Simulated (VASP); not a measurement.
# MgZnO4 (P4/mmm) in VASP: a series of runs, part 2 of 3

VASP 6.6.1. The steps go on from the part before.

## Step 5: Single point, PBE

INCAR

```
PREC = Accurate
ENCUT = 600
EDIFF = 1E-6
ISMEAR = 0
SIGMA = 0.1
LREAL = False
LASPH = True
NELM = 120
ALGO = Normal
ISIF = 2
LWAVE = False
LCHARG = True
GGA = PE
LELF = True
LVHAR = True
NBANDS = 32
GGA_COMPAT = False
```

KPOINTS

```
Automatic mesh
0
Gamma
  6 6 4
```

POSCAR

```
MgZnO4
1.0
    3.2515632500      0.0000000000      0.0000000000
    0.0000000000      3.2515632500      0.0000000000
    0.0000000000      0.0000000000      5.4857268000
Mg Zn O
1 1 4
Direct
    0.0000000000      0.0000000000      0.0000000000
    0.5000000000      0.5000000000      0.5000000000
    0.0000000000      0.0000000000      0.6013339800
    0.5000000000      0.5000000000      0.1024750000
    0.5000000000      0.5000000000      0.8975250000
    0.0000000000      0.0000000000      0.3986660200
```

Potentials or basis: VASP PAW PBE potentials, release 64 (Mg_sv, Zn, O).

Started as:

```console
cat potpaw_PBE.64/Mg_sv/POTCAR potpaw_PBE.64/Zn/POTCAR potpaw_PBE.64/O/POTCAR > POTCAR
mpirun -np 1 vasp_std > vasp.out
```

OUTCAR:

```text
PREC = Accurate
   ENCUT = 600
   EDIFF = 1E-6
   ISMEAR = 0
   LREAL = False
   LASPH = True
   NELM = 120
   ISIF = 2
   GGA = PE

 ion  position               nearest neighbor table
   1  0.000  0.000  0.000-
   2  0.500  0.500  0.500-   4 2.18   5 2.18   3 2.37   6 2.37   3 2.37   6 2.37   3 2.37   6 2.37
                             3 2.37   6 2.37
   3  0.000  0.000  0.601-   6 1.11   2 2.37   2 2.37   2 2.37   2 2.37
   4  0.500  0.500  0.102-   5 1.12   2 2.18
   5  0.500  0.500  0.898-   4 1.12   2 2.18
   6  0.000  0.000  0.399-   3 1.11   2 2.37   2 2.37   2 2.37   2 2.37

  LATTYP: Found a simple tetragonal cell.
 ALAT       =     3.2515632500
 C/A-ratio  =     1.6871044412

  Lattice vectors:

 A1 = (   3.2515632500,   0.0000000000,   0.0000000000)
 A2 = (   0.0000000000,   3.2515632500,   0.0000000000)
 A3 = (   0.0000000000,   0.0000000000,   5.4857268000)

Analysis of symmetry for initial positions (statically):
=====================================================================
 Subroutine PRICEL returns:
 Original cell was already a primitive cell.

 Routine SETGRP: Setting up the symmetry group for a
 simple tetragonal supercell.

 Subroutine GETGRP returns: Found 16 space group operations
 (whereof 16 operations were pure point group operations)
 out of a pool of 16 trial point group operations.

The static configuration has the point symmetry D_4h.

Analysis of symmetry for dynamics (positions and initial velocities):
=====================================================================
 Subroutine PRICEL returns:
 Original cell was already a primitive cell.

 Routine SETGRP: Setting up the symmetry group for a
 simple tetragonal supercell.

 Subroutine GETGRP returns: Found 16 space group operations
 (whereof 16 operations were pure point group operations)
 out of a pool of 16 trial point group operations.

The dynamic configuration has the point symmetry D_4h.

 Subroutine INISYM returns: Found 16 space group operations
 (whereof 16 operations are pure point group operations),
 and found     1 'primitive' translations

----------------------------------------------------------------------------------------

                                     Primitive cell

  volume of cell :      57.9987

  direct lattice vectors                    reciprocal lattice vectors
     3.251563250  0.000000000  0.000000000     0.307544379  0.000000000  0.000000000
     0.000000000  3.251563250  0.000000000     0.000000000  0.307544379  0.000000000
     0.000000000  0.000000000  5.485726800     0.000000000  0.000000000  0.182291251

  length of vectors
     3.251563250  3.251563250  5.485726800     0.307544379  0.307544379  0.182291251

  position of ions in fractional coordinates (direct lattice)
     0.000000000  0.000000000  0.000000000
     0.500000000  0.500000000  0.500000000
     0.000000000  0.000000000  0.601333980
     0.500000000  0.500000000  0.102475000
     0.500000000  0.500000000  0.897525000
     0.000000000  0.000000000  0.398666020

  ion indices of the primitive-cell ions
   primitive index   ion index
                 1           1
                 2           2
                 3           3
                 4           4
                 5           5
[... 22 lines left out ...]

 Subroutine IBZKPT returns following result:
 ===========================================

 Found     30 irreducible k-points:

 Following reciprocal coordinates:
            Coordinates               Weight
  0.000000  0.000000  0.000000      1.000000
  0.166667  0.000000  0.000000      4.000000
  0.333333  0.000000  0.000000      4.000000
  0.500000  0.000000  0.000000      2.000000
  0.166667  0.166667  0.000000      4.000000
  0.333333  0.166667  0.000000      8.000000
[... 16 lines left out ...]
  0.333333  0.000000  0.500000      4.000000
  0.500000  0.000000  0.500000      2.000000
 [... further k-points ...]
   k-points           NKPTS =     30   k-points in BZ     NKDIM =     30   number of bands    NBANDS=     32
   number of dos      NEDOS =    301   number of ions     NIONS =      6
   total plane-waves  NPLWV =  37632
   dimension x,y,z NGX =    28 NGY =   28 NGZ =   48
   dimension x,y,z NGXF=    56 NGYF=   56 NGZF=   96
   ions per type =               1   1   4
   NGX,Y,Z   is equivalent  to a cutoff of  14.32, 14.32, 14.55 a.u.
   NGXF,Y,Z  is equivalent  to a cutoff of  28.63, 28.63, 29.09 a.u.
 SYSTEM =  unknown system
   PREC   = accura    normal or accurate (medium, high low for compatibility)
   ISTART =      0    job   : 0-new  1-cont  2-samecut
   ICHARG =      2    charge: 1-file 2-atom 10-const
   ISPIN  =      1    spin polarized calculation?
   LNONCOLLINEAR =      F non collinear calculations
   LSORBIT =      F    spin-orbit coupling
   LASPH  =      T    aspherical Exc in radial PAW
   ENCUT  =  600.0 eV  44.10 Ry    6.64 a.u.   6.49  6.49 10.96*2*pi/ulx,y,z
   NELM   =    120;   NELMIN=  2; NELMDL= -5     # of ELM steps
   EDIFF  = 0.1E-05   stopping-criterion for ELM
   LREAL  =      F    real-space projection
   EDIFFG = 0.1E-04   stopping-criterion for IOM
   NSW    =      0    number of steps for IOM
   IBRION =     -1    ionic relax: 0-MD 1-quasi-New 2-CG
   NFREE  =      0    steps in history (QN), initial steepest desc. (CG)
   ISIF   =      2    stress and relaxation
   ISYM   =      2    0-nonsym 1-usesym 2-fastsym
   POTIM  = 0.5000    time-step for ionic-motion
   TEBEG  =    0.0;   TEEND  =   0.0 temperature during run
   PSTRESS=    0.0 pullay stress
   NELECT =      46.0000    total number of electrons
   NUPDOWN=      -1.0000    fix difference up-down
   EMIN   =  10.00;   EMAX   =-10.00  energy-range for DOS
   EFERMI =   0.00;   METHOD = LEGACY
   ISMEAR =     0;   SIGMA  =   0.10  broadening in eV -4-tet -1-fermi 0-gaus
   EFERMI_NEDOS =   21; number of points for ismear=-14 and -15
   IALGO  =     38    algorithm
   IMIX   =      4    mixing-type and parameters
     AMIX     =   0.40;   BMIX     =  1.00
     AMIX_MAG =   1.60;   BMIX_MAG =  1.00
  volume/ion in A,a.u.               =       9.67        65.23
  Fermi-wavevector in a.u.,A,eV,Ry     =   1.515379  2.863651 31.244056  2.296373
  Thomas-Fermi vector in A             =   2.624911
   LORBIT       =      0    0 simple, 1 ext, 2 COOP (PROOUT), +10 PAW based schemes
   GGA     = PE    functional components
   LHFCALC =     F    Hartree Fock is set to
   AEXX    =    0.0000 exact exchange contribution
   IVDW    =     0    specifies the selected vdW correction
   LEPSILON=     F    determine dielectric tensor
   LRPA    =     F    only Hartree local field effects (RPA)
 non-spin polarized calculation
 Gauss-broadening in eV      SIGMA  =   0.10
  energy-cutoff  :      600.00
  volume of cell :       58.00
 maximum number of plane-waves:      1966
 NGX is ok and might be reduce to    28
   NGX = 13   NGY = 13   NGZ = 21

 number of electron      45.9999986 magnetization

 Free energy of the ion-electron system (eV)
  ---------------------------------------------------
  ext. energy  EPLUGINS =         0.00000000
  ---------------------------------------------------
  free energy    TOTEN  =       -17.08508321 eV

  energy without entropy =      -17.07287450  energy(sigma->0) =      -17.07897886

 E-fermi :   5.7598     XC(G=0): -11.1940

 val. band max:        5.7542751640   @ k =   0.1667   0.0000   0.2500
 cond. band min:       5.8017007963   @ k =   0.5000   0.3333   0.0000
 fundamental gap:      0.0474256323
 Fermi energy:         5.7597735475

 k-point     1 :       0.0000    0.0000    0.0000
  band No.  band energies     occupation
      1     -72.6048      2.00000
      2     -39.3981      2.00000
      3     -39.3981      2.00000
      4     -39.2922      2.00000
      5     -24.7550      2.00000
      6     -24.5774      2.00000
[... 829 lines left out ...]
     31      15.7301      0.00000
     32      16.6043      0.00000

 [... further k-points ...]
[... 5 lines left out ...]
  --------------------------------------------------------------------------------------
  -------------------------------------------------------------------------------------
  Total        1.2292973      1.2292973     67.1195807      0.0000000     -0.0000000      0.0000000
  in kB       33.9585326     33.9585326   1854.1344754      0.0000000     -0.0000000      0.0000000
  external PRESSURE =     640.6838469 kB  Pullay stress =       0.0000000 kB

 VOLUME and BASIS-vectors are now :
 -----------------------------------------------------------------------------
  energy-cutoff  :      600.00
  volume of cell :       58.00
      direct lattice vectors                 reciprocal lattice vectors
     3.251563250  0.000000000  0.000000000     0.307544379  0.000000000  0.000000000
     0.000000000  3.251563250  0.000000000     0.000000000  0.307544379  0.000000000
     0.000000000  0.000000000  5.485726800     0.000000000  0.000000000  0.182291251

 POSITION                                       TOTAL-FORCE (eV/Angst)
 -----------------------------------------------------------------------------------
      0.00000      0.00000      0.00000         0.000000      0.000000      0.000000
      1.62578      1.62578      2.74286         0.000000      0.000000      0.000000
      0.00000      0.00000      3.29875        -0.000000      0.000000     30.522059
      1.62578      1.62578      0.56215         0.000000      0.000000     29.147590
      1.62578      1.62578      4.92358         0.000000     -0.000000    -29.147590
      0.00000      0.00000      2.18697         0.000000      0.000000    -30.522059
 -----------------------------------------------------------------------------------
    total drift:                                0.000000      0.000000      0.000000

  FREE ENERGIE OF THE ION-ELECTRON SYSTEM (eV)
  ---------------------------------------------------
  free  energy   TOTEN  =       -17.0850832115 eV

  energy  without entropy=      -17.0728745039  energy(sigma->0) =      -17.07897886
```

Run time: 34 s. Hardware: 1 thread of Intel Xeon 6975P-C (Granite Rapids), shared host; peak memory 0.22 GiB.

Results:

```
Free energy            : -17.0851 eV
Pressure               : 64.1 GPa
Largest force          : 30.522 eV/Å
Band gap on the k mesh : zero (band 23 reaches 6.06 eV, above the bottom of band 24 at 5.25 eV)
```

Forces on the atoms (eV/Å):
```
Mg    0.000   0.000   0.000
Zn    0.000   0.000   0.000
O     0.000   0.000  30.522
O     0.000   0.000  29.148
O     0.000   0.000 -29.148
O     0.000   0.000 -30.522
```

Levels at points of the mesh, in eV from the Fermi level:
| k point | band 20 | band 21 | band 22 | band 23 | band 24 | band 25 | band 26 | band 27 |
| --- | --- | --- | --- | --- | --- | --- | --- | --- |
| (0.00, 0.00, 0.00) | -1.47 | -1.30 | -1.30 | 0.30 | 0.30 | 0.97 | 5.04 | 5.33 |
| (0.50, 0.00, 0.00) | -1.86 | -1.76 | -0.61 | -0.37 | 2.30 | 2.88 | 3.52 | 4.85 |
| (0.50, 0.50, 0.00) | -2.67 | -2.67 | 0.15 | 0.15 | 0.97 | 4.10 | 5.72 | 5.72 |
| (0.00, 0.00, 0.50) | -1.90 | -0.84 | -0.84 | -0.28 | -0.28 | 0.18 | 5.67 | 7.40 |
| (0.50, 0.00, 0.50) | -1.78 | -1.47 | -0.77 | -0.39 | 1.54 | 3.34 | 3.96 | 3.98 |
| (0.50, 0.50, 0.50) | -1.82 | -1.82 | -1.00 | -1.00 | -0.02 | 3.16 | 6.67 | 6.67 |

Caveat: the cutoff is under 1.25 times the usual one of these potentials, so pressure, stress and relaxed cells hold a basis-set (Pulay) error; the standard files for N, O and F lose accuracy on very short bonds; forces of over 1 eV/Å act on the atoms, so gaps and moduli don't describe the material at rest.

(Part 2 of 3 ends here.)

The «fundamental gap» in VASP's log is the distance between the sampled levels on either side of the Fermi energy, which even a metal has on a finite mesh.

Refining the calculation:

A setting needs another look in the VASP run above. ENCUT = 600 eV leaves little margin over the default cutoff (ENMAX) of the Mg_sv potential. An incomplete basis shows most in the stress, where it acts as a false pressure (Pulay stress), and so also in a relaxed cell. The usual choice for stresses is about 1.3 times the largest ENMAX.

So the calculation was run again with this line in the INCAR, and nothing else changed:

```
ENCUT = 650
```

|  | first run | second run |
| --- | --- | --- |
| pressure (GPa) | 64.07 | 63.92 |
| largest force on an atom, counting any that are held fixed (eV/Å) | 30.522 | 30.506 |

Here the values hardly move, which could only be known by checking.

Both runs used VASP 6.6.1, the later one in a build with local bug fixes that don't change this comparison. The second took 53 s on one core of an Intel Xeon Platinum 8375C, on a shared host.
